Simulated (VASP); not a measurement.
# Mg (Fm-3m) in VASP: a series of runs

Mg is run at these levels: PBEsol; tasks: single point, relaxation of volume and atoms at fixed shape.

All numbers are computed with VASP 6.6.1; they aren't measurements. Logs are shortened: lines on timing, memory, paths and dates and some standing lists are left out, and cuts for length are marked.

## Step 1: The cell of the first run

The structure is cubic, space group Fm-3m (No. 225). Conventional cell: a = 4.491 Å, b = 4.491 Å, c = 4.491 Å, α = 90.00°, β = 90.00°, γ = 90.00°. Within 4.2 Å of Mg (site symmetry m-3m) lie 12 Mg at 3.18 Å.

## Step 2: Single point, PBEsol

Contents of INCAR:

```
SYSTEM = Mg
PREC     = Accurate       ! precision mode
ENCUT    = 520            ! plane-wave cutoff, eV
EDIFF    = 1E-6           ! SCF threshold, eV
ISMEAR   = -1             ! smearing method
SIGMA    = 0.1            ! smearing width, eV
LREAL    = .FALSE.        ! projectors in reciprocal space
LASPH    = .TRUE.         ! aspherical terms in the spheres
NELM     = 80             ! most SCF steps
ALGO     = Normal         ! electronic algorithm
ISIF     = 2              ! what is computed and relaxed
LWAVE    = .FALSE.        ! write WAVECAR
LCHARG   = .FALSE.        ! write CHGCAR
GGA      = PS             ! functional
NBANDS   = 12             ! bands
```

Contents of KPOINTS:

```
regular mesh
0
G
  6 6 6
  0 0 0
```

Contents of POSCAR:

```
Mg
1.0
    4.4914225607      0.0000000000      0.0000000000
    0.0000000000      4.4914225607      0.0000000000
    0.0000000000      0.0000000000      4.4914225607
Mg
4
Direct
    0.0000000000      0.0000000000      0.0000000000
    0.0000000000      0.5000000000      0.5000000000
    0.5000000000      0.0000000000      0.5000000000
    0.5000000000      0.5000000000      0.0000000000
```

Potentials or basis: VASP PAW PBE potentials, release 64 (Mg).

On the command line:

```console
$ cat potpaw_PBE.64/Mg/POTCAR > POTCAR
$ mpirun -np 1 vasp_std > vasp.out
```

OUTCAR:

```text
SYSTEM = Mg
   PREC = Accurate
   ENCUT = 520
   EDIFF = 1E-6
   ISMEAR = -1
   LREAL = .FALSE.
   LASPH = .TRUE.
   NELM = 80
   ISIF = 2
   GGA = PS

 ion  position               nearest neighbor table
   1  0.000  0.000  0.000-   2 3.18   3 3.18   4 3.18   2 3.18   3 3.18   2 3.18   4 3.18   2 3.18
                             3 3.18   4 3.18   3 3.18   4 3.18
   2  0.000  0.500  0.500-   1 3.18   3 3.18   4 3.18   1 3.18   4 3.18   1 3.18   3 3.18   1 3.18
                             3 3.18   4 3.18   4 3.18   3 3.18
   3  0.500  0.000  0.500-   1 3.18   2 3.18   4 3.18   1 3.18   4 3.18   2 3.18   4 3.18   4 3.18
                             1 3.18   2 3.18   1 3.18   2 3.18
   4  0.500  0.500  0.000-   1 3.18   2 3.18   3 3.18   2 3.18   3 3.18   1 3.18   3 3.18   3 3.18
                             1 3.18   2 3.18   2 3.18   1 3.18

  LATTYP: Found a simple cubic cell.
 ALAT       =     4.4914225607

  Lattice vectors:

 A1 = (   4.4914225607,   0.0000000000,   0.0000000000)
 A2 = (   0.0000000000,   4.4914225607,   0.0000000000)
 A3 = (   0.0000000000,   0.0000000000,   4.4914225607)

Analysis of symmetry for initial positions (statically):
=====================================================================
 Subroutine PRICEL returns following result:

  LATTYP: Found a face centered cubic cell.
 ALAT       =     4.4914225607

  Lattice vectors:

 A1 = (   2.2457112804,  -2.2457112804,   0.0000000000)
 A2 = (   2.2457112804,   0.0000000000,   2.2457112803)
 A3 = (   0.0000000000,  -2.2457112804,   2.2457112804)

   4 primitive cells build up your supercell.

 Routine SETGRP: Setting up the symmetry group for a
 simple cubic supercell.

 Subroutine GETGRP returns: Found 48 space group operations
 (whereof 48 operations were pure point group operations)
 out of a pool of 48 trial point group operations.

The static configuration has the point symmetry O_h .

Analysis of symmetry for dynamics (positions and initial velocities):
=====================================================================
 Subroutine PRICEL returns following result:

  LATTYP: Found a face centered cubic cell.
 ALAT       =     4.4914225607

  Lattice vectors:

 A1 = (   2.2457112804,  -2.2457112804,   0.0000000000)
 A2 = (   2.2457112804,   0.0000000000,   2.2457112803)
 A3 = (   0.0000000000,  -2.2457112804,   2.2457112804)

   4 primitive cells build up your supercell.

 Routine SETGRP: Setting up the symmetry group for a
 simple cubic supercell.

 Subroutine GETGRP returns: Found 48 space group operations
 (whereof 48 operations were pure point group operations)
 out of a pool of 48 trial point group operations.

The dynamic configuration has the point symmetry O_h .

 Subroutine INISYM returns: Found 48 space group operations
 (whereof 48 operations are pure point group operations),
 and found     4 'primitive' translations

----------------------------------------------------------------------------------------

                                     Primitive cell

  volume of cell :      22.6512

  direct lattice vectors                    reciprocal lattice vectors
     2.245711280 -2.245711280  0.000000000     0.222646608 -0.222646608 -0.222646608
     2.245711280  0.000000000  2.245711280     0.222646608  0.222646608  0.222646608
     0.000000000 -2.245711280  2.245711280    -0.222646608 -0.222646608  0.222646608

  length of vectors
     3.175915350  3.175915350  3.175915350     0.385635238  0.385635238  0.385635238

  position of ions in fractional coordinates (direct lattice)
     0.000000000  0.000000000  0.000000000

  ion indices of the primitive-cell ions
   primitive index   ion index
                 1           1

----------------------------------------------------------------------------------------

 KPOINTS: regular mesh

Automatic generation of k-mesh.
 Grid dimensions read from file:
 generate k-points for:    6    6    6

 Generating k-lattice:

  Cartesian coordinates                     Fractional coordinates (reciprocal lattice)
     0.037107768  0.000000000  0.000000000     0.166666667  0.000000000  0.000000000
     0.000000000  0.037107768  0.000000000     0.000000000  0.166666667  0.000000000
     0.000000000  0.000000000  0.037107768     0.000000000  0.000000000  0.166666667

  Length of vectors
     0.037107768  0.037107768  0.037107768

  Shift w.r.t. Gamma in fractional coordinates (k-lattice)
     0.000000000  0.000000000  0.000000000

 Subroutine IBZKPT returns following result:
 ===========================================

 Found     20 irreducible k-points:

 Following reciprocal coordinates:
            Coordinates               Weight
  0.000000  0.000000  0.000000      1.000000
  0.166667  0.000000  0.000000      6.000000
  0.333333  0.000000  0.000000      6.000000
  0.500000  0.000000  0.000000      3.000000
  0.166667  0.166667  0.000000     12.000000
  0.333333  0.166667  0.000000     24.000000
[... 12 lines left out ...]
  0.500000  0.500000  0.333333      6.000000
  0.500000  0.500000  0.500000      1.000000
   k-points           NKPTS =     20   k-points in BZ     NKDIM =     20   number of bands    NBANDS=     12
   number of dos      NEDOS =    301   number of ions     NIONS =      4
   total plane-waves  NPLWV =  46656
   dimension x,y,z NGX =    36 NGY =   36 NGZ =   36
   dimension x,y,z NGXF=    72 NGYF=   72 NGZF=   72
   ions per type =               4
   NGX,Y,Z   is equivalent  to a cutoff of  13.33, 13.33, 13.33 a.u.
   NGXF,Y,Z  is equivalent  to a cutoff of  26.65, 26.65, 26.65 a.u.
 SYSTEM =  Mg
   PREC   = accura    normal or accurate (medium, high low for compatibility)
   ISTART =      0    job   : 0-new  1-cont  2-samecut
   ICHARG =      2    charge: 1-file 2-atom 10-const
   ISPIN  =      1    spin polarized calculation?
   LNONCOLLINEAR =      F non collinear calculations
   LSORBIT =      F    spin-orbit coupling
   LASPH  =      T    aspherical Exc in radial PAW
   ENCUT  =  520.0 eV  38.22 Ry    6.18 a.u.   8.35  8.35  8.35*2*pi/ulx,y,z
   NELM   =     80;   NELMIN=  2; NELMDL= -5     # of ELM steps
   EDIFF  = 0.1E-05   stopping-criterion for ELM
   LREAL  =      F    real-space projection
   EDIFFG = 0.1E-04   stopping-criterion for IOM
   NSW    =      0    number of steps for IOM
   IBRION =     -1    ionic relax: 0-MD 1-quasi-New 2-CG
   NFREE  =      0    steps in history (QN), initial steepest desc. (CG)
   ISIF   =      2    stress and relaxation
   ISYM   =      2    0-nonsym 1-usesym 2-fastsym
   POTIM  = 0.5000    time-step for ionic-motion
   TEBEG  =    0.0;   TEEND  =   0.0 temperature during run
   PSTRESS=    0.0 pullay stress
   NELECT =       8.0000    total number of electrons
   NUPDOWN=      -1.0000    fix difference up-down
   EMIN   =  10.00;   EMAX   =-10.00  energy-range for DOS
   EFERMI =   0.00;   METHOD = LEGACY
   ISMEAR =    -1;   SIGMA  =   0.10  broadening in eV -4-tet -1-fermi 0-gaus
   EFERMI_NEDOS =   21; number of points for ismear=-14 and -15
   IALGO  =     38    algorithm
   IMIX   =      4    mixing-type and parameters
     AMIX     =   0.40;   BMIX     =  1.00
     AMIX_MAG =   1.60;   BMIX_MAG =  1.00
  volume/ion in A,a.u.               =      22.65       152.86
  Fermi-wavevector in a.u.,A,eV,Ry     =   0.728989  1.377589  7.230473  0.531425
  Thomas-Fermi vector in A             =   1.820599
   LORBIT       =      0    0 simple, 1 ext, 2 COOP (PROOUT), +10 PAW based schemes
   GGA     = PS    functional components
   LHFCALC =     F    Hartree Fock is set to
   AEXX    =    0.0000 exact exchange contribution
   IVDW    =     0    specifies the selected vdW correction
   LEPSILON=     F    determine dielectric tensor
   LRPA    =     F    only Hartree local field effects (RPA)
 non-spin polarized calculation
  energy-cutoff  :      520.00
  volume of cell :       90.60
 maximum number of plane-waves:      2469
 NGX is ok and might be reduce to    36
   NGX = 17   NGY = 17   NGZ = 17

 number of electron       8.0000000 magnetization

 Free energy of the ion-electron system (eV)
  ---------------------------------------------------
  ext. energy  EPLUGINS =         0.00000000
  ---------------------------------------------------
  free energy    TOTEN  =        -6.86660343 eV

  energy without entropy =       -6.79802223  energy(sigma->0) =       -6.83231283

 E-fermi :   2.6285     XC(G=0):  -8.5769

 val. band max:        2.6114691419   @ k =   0.1667   0.0000   0.0000
 cond. band min:       2.7974031137   @ k =   0.1667   0.1667   0.0000
 fundamental gap:      0.1859339717
 Fermi energy:         2.6285275904

 k-point     1 :       0.0000    0.0000    0.0000
  band No.  band energies     occupation
      1      -4.3264      2.00000
      2       2.4257      1.76746
      3       2.4257      1.76746
      4       2.4257      1.76746
      5       3.4549      0.00052
      6       3.4549      0.00052
      7       3.4549      0.00052
      8       8.7661      0.00000
      9       8.7661      0.00000
     10       8.7661      0.00000
     11       9.6583      0.00000
     12       9.6583      0.00000

 k-point     2 :       0.1667    0.0000    0.0000
  band No.  band energies     occupation
      1      -4.1187      2.00000
      2       0.7172      2.00000
      3       2.6115      1.08509
      4       2.6115      1.08509
      5       3.6430      0.00008
      6       3.6430      0.00008
      7       5.5073      0.00000
      8       7.0850      0.00000
      9       7.0850      0.00000
     10       8.5760      0.00000
     11       8.5760      0.00000
     12       8.9698      0.00000

 k-point     3 :       0.3333    0.0000    0.0000
  band No.  band energies     occupation
      1      -3.4986      2.00000
      2      -1.0593      2.00000
      3       3.1695      0.00891
      4       3.1695      0.00891
      5       4.1623      0.00000
      6       4.1623      0.00000
      7       5.4089      0.00000
      8       5.4089      0.00000
      9       7.0707      0.00000
     10       7.0707      0.00000
     11       8.3110      0.00000
     12       9.5798      0.00000
[... 226 lines left out ...]
 k-point    19 :       0.5000    0.5000    0.3333
  band No.  band energies     occupation
      1       0.1308      2.00000
      2       0.1308      2.00000
      3       0.1308      2.00000
      4       0.1308      2.00000
      5       2.5385      1.42198
      6       2.5385      1.42198
      7       2.5385      1.42198
      8       2.5385      1.42198
      9      11.7256      0.00000
     10      11.7256      0.00000
     11      11.7256      0.00000
     12      11.7256      0.00000

 k-point    20 :       0.5000    0.5000    0.5000
  band No.  band energies     occupation
      1       0.9219      2.00000
      2       0.9219      2.00000
      3       0.9219      2.00000
      4       0.9219      2.00000
      5       1.3680      1.99999
      6       1.3680      1.99999
      7       1.3680      1.99999
      8       1.3680      1.99999
      9      13.9757      0.00000
     10      13.9757      0.00000
     11      13.9757      0.00000
     12      13.9757      0.00000

------------------------ aborting loop because EDIFF is reached ----------------------------------------

  FORCE on cell =-STRESS in cart. coord.  units (eV):
  Direction    XX          YY          ZZ          XY          YZ          ZX
  --------------------------------------------------------------------------------------
  -------------------------------------------------------------------------------------
  Total       -0.0244577     -0.0244577     -0.0244577      0.0000000      0.0000000     -0.0000000
  in kB       -0.4324890     -0.4324890     -0.4324890      0.0000000      0.0000000     -0.0000000
  external PRESSURE =      -0.4324890 kB  Pullay stress =       0.0000000 kB

 VOLUME and BASIS-vectors are now :
 -----------------------------------------------------------------------------
  energy-cutoff  :      520.00
  volume of cell :       90.60
      direct lattice vectors                 reciprocal lattice vectors
     4.491422561  0.000000000  0.000000000     0.222646608  0.000000000  0.000000000
     0.000000000  4.491422561  0.000000000     0.000000000  0.222646608  0.000000000
     0.000000000  0.000000000  4.491422561     0.000000000  0.000000000  0.222646608

 POSITION                                       TOTAL-FORCE (eV/Angst)
 -----------------------------------------------------------------------------------
      0.00000      0.00000      0.00000        -0.000000      0.000000     -0.000000
      0.00000      2.24571      2.24571         0.000000     -0.000000      0.000000
      2.24571      0.00000      2.24571         0.000000      0.000000      0.000000
      2.24571      2.24571      0.00000        -0.000000     -0.000000     -0.000000
 -----------------------------------------------------------------------------------
    total drift:                               -0.000000     -0.000000     -0.000000

  FREE ENERGIE OF THE ION-ELECTRON SYSTEM (eV)
  ---------------------------------------------------
  free  energy   TOTEN  =        -6.8666034302 eV

  energy  without entropy=       -6.7980222260  energy(sigma->0) =       -6.83231283
```

It took 22 s on 1 thread of AMD EPYC 7R43 (Zen 3), shared host; peak memory 0.17 GiB.

What came out:

| Quantity | Value |
| --- | --- |
| Free energy | -6.8666 eV |
| Pressure | 0.0 GPa |
| Band gap on the k mesh | zero (band 4 reaches 4.10 eV, above the bottom of band 5 at 1.37 eV) |

Levels at points of the mesh, in eV from the Fermi level:
```tsv
k point	band 2	band 3	band 4	band 5	band 6	band 7
(0.00, 0.00, 0.00)	-0.20	-0.20	-0.20	0.83	0.83	0.83
(0.50, 0.00, 0.00)	-5.10	1.47	1.47	1.47	1.47	1.99
(0.50, 0.50, 0.00)	-3.29	-3.29	-3.29	3.16	3.16	3.16
(0.50, 0.50, 0.50)	-1.71	-1.71	-1.71	-1.26	-1.26	-1.26
```

Caveat: the PAW data sets were made with another functional, which shifts forces and pressure a little.

## Step 3: Relaxation of volume and atoms at fixed shape, PBEsol

This run uses another cell than the first one, of 23.24 Å³/atom, 1.026 times its volume.

Contents of INCAR:

```
SYSTEM = Mg
PREC     = Accurate       ! precision mode
ENCUT    = 600            ! plane-wave cutoff, eV
EDIFF    = 1E-6           ! SCF threshold, eV
ISMEAR   = -1             ! smearing method
SIGMA    = 0.1            ! smearing width, eV
LREAL    = .FALSE.        ! projectors in reciprocal space
LASPH    = .TRUE.         ! aspherical terms in the spheres
NELM     = 80             ! most SCF steps
ALGO     = Normal         ! electronic algorithm
ISIF     = 8              ! what is computed and relaxed
LWAVE    = .FALSE.        ! write WAVECAR
LCHARG   = .FALSE.        ! write CHGCAR
GGA      = PS             ! functional
IBRION   = 2              ! ionic algorithm
NSW      = 80             ! ionic steps
EDIFFG   = -0.01          ! ionic threshold
```

Contents of KPOINTS:

```
Automatic mesh
0
G
  6 6 6
  0 0 0
```

Contents of POSCAR:

```
Mg
1.0
    4.5300000000      0.0000000000      0.0000000000
    0.0000000000      4.5300000000      0.0000000000
    0.0000000000      0.0000000000      4.5300000000
Mg
4
Direct
    0.0000000000      0.0000000000      0.0000000000
    0.0000000000      0.5000000000      0.5000000000
    0.5000000000      0.0000000000      0.5000000000
    0.5000000000      0.5000000000      0.0000000000
```

Potentials or basis: VASP PAW PBE potentials, release 64 (Mg).

On the command line:

```console
$ cat potpaw_PBE.64/Mg/POTCAR > POTCAR
$ mpirun -np 1 vasp_std > vasp.out
```

Wall time 36 s (1 thread of AMD EPYC 7R43 (Zen 3), shared host); peak memory 0.18 GiB.

The run converged. Its results:

| Property | Result |
| --- | --- |
| Free energy | -6.8670 eV |
| Relaxed volume | 22.63 Å³/atom |
| Relaxed cell | a = 4.490 Å, b = 4.490 Å, c = 4.490 Å, α = 90.00°, β = 90.00°, γ = 90.00° |
| Space group after relaxing (to 0.05 Å) | Fm-3m (No. 225) |
| Energy gained by relaxing | 1.8 meV/atom |
| Ionic steps | 3 |
| Pressure after relaxing | 0.0 GPa |

Step by step:
```csv
step,energy change (eV),largest force (eV/Å),pressure (GPa),volume (Å³)
1,0.0000,0.0000,-0.94,92.96
2,-0.0069,0.0000,-0.26,91.14
3,-0.0074,0.0000,0.00,90.50
```

Final structure:
```
CELL_PARAMETERS angstrom
4.48969 0.00000 0.00000
0.00000 4.48969 0.00000
0.00000 0.00000 4.48969
ATOMIC_POSITIONS crystal
Mg 0.00000 0.00000 0.00000
Mg 0.00000 0.50000 0.50000
Mg 0.50000 0.00000 0.50000
Mg 0.50000 0.50000 0.00000
```

Levels at points of the mesh, in eV from the Fermi level:
| k point | band 1 | band 2 | band 3 | band 4 | band 5 | band 6 | band 7 | band 8 |
| --- | --- | --- | --- | --- | --- | --- | --- | --- |
| (0.00, 0.00, 0.00) | -6.96 | -0.20 | -0.20 | -0.20 | 0.83 | 0.83 | 0.83 | 6.14 |
| (0.50, 0.00, 0.00) | -5.11 | -5.11 | 1.47 | 1.47 | 1.47 | 1.47 | 1.99 | 1.99 |
| (0.50, 0.50, 0.00) | -3.29 | -3.29 | -3.29 | -3.29 | 3.16 | 3.16 | 3.16 | 3.16 |
| (0.50, 0.50, 0.50) | -1.71 | -1.71 | -1.71 | -1.71 | -1.26 | -1.26 | -1.26 | -1.26 |

Caveat: the bands computed are all filled at some k points, so no gap is given; the PAW data sets were made with another functional, which shifts forces and pressure a little.

The «fundamental gap» in VASP's log is the distance between the sampled levels on either side of the Fermi energy, which even a metal has on a finite mesh.

A closer look at the VASP input:

There is a warning in the output of one of the VASP runs behind these results (Mg, PBEsol, 6×6×6 mesh):

```
Your highest band is occupied at some k-points! Unless you are
performing a calculation for an insulator or semiconductor, without
unoccupied bands, you have included TOO FEW BANDS!! Please increase
the parameter NBANDS in file INCAR to ensure that the highest band
is unoccupied at all k-points. It is always recommended to include
a few unoccupied bands to accelerate the convergence of
molecular-dynamics runs (even for insulators or semiconductors),
since the presence of unoccupied bands improves wavefunction
prediction and helps to suppress 'band-crossings'.
```

With 8 bands the highest one wasn't always empty. A run without an empty band can't tell whether further states should be occupied, and if they should, its results are off.

So the calculation was run again with this line in the INCAR, and nothing else changed:

```
NBANDS = 14
```

The warning no longer appears.

|  | first run | second run |
| --- | --- | --- |
| energy per atom, σ → 0 (eV) | -1.7082 | -1.7082 |
| relaxed volume per atom (Å³) | 22.63 | 22.63 |
| relaxed length of the first cell vector (Å) | 4.490 | 4.490 |

Here the values hardly move, which could only be known by checking.

Both runs used VASP 6.6.1, the later one in a build with local bug fixes. The second took 33 s on one core of an Intel Xeon Platinum 8259CL, on a shared host.
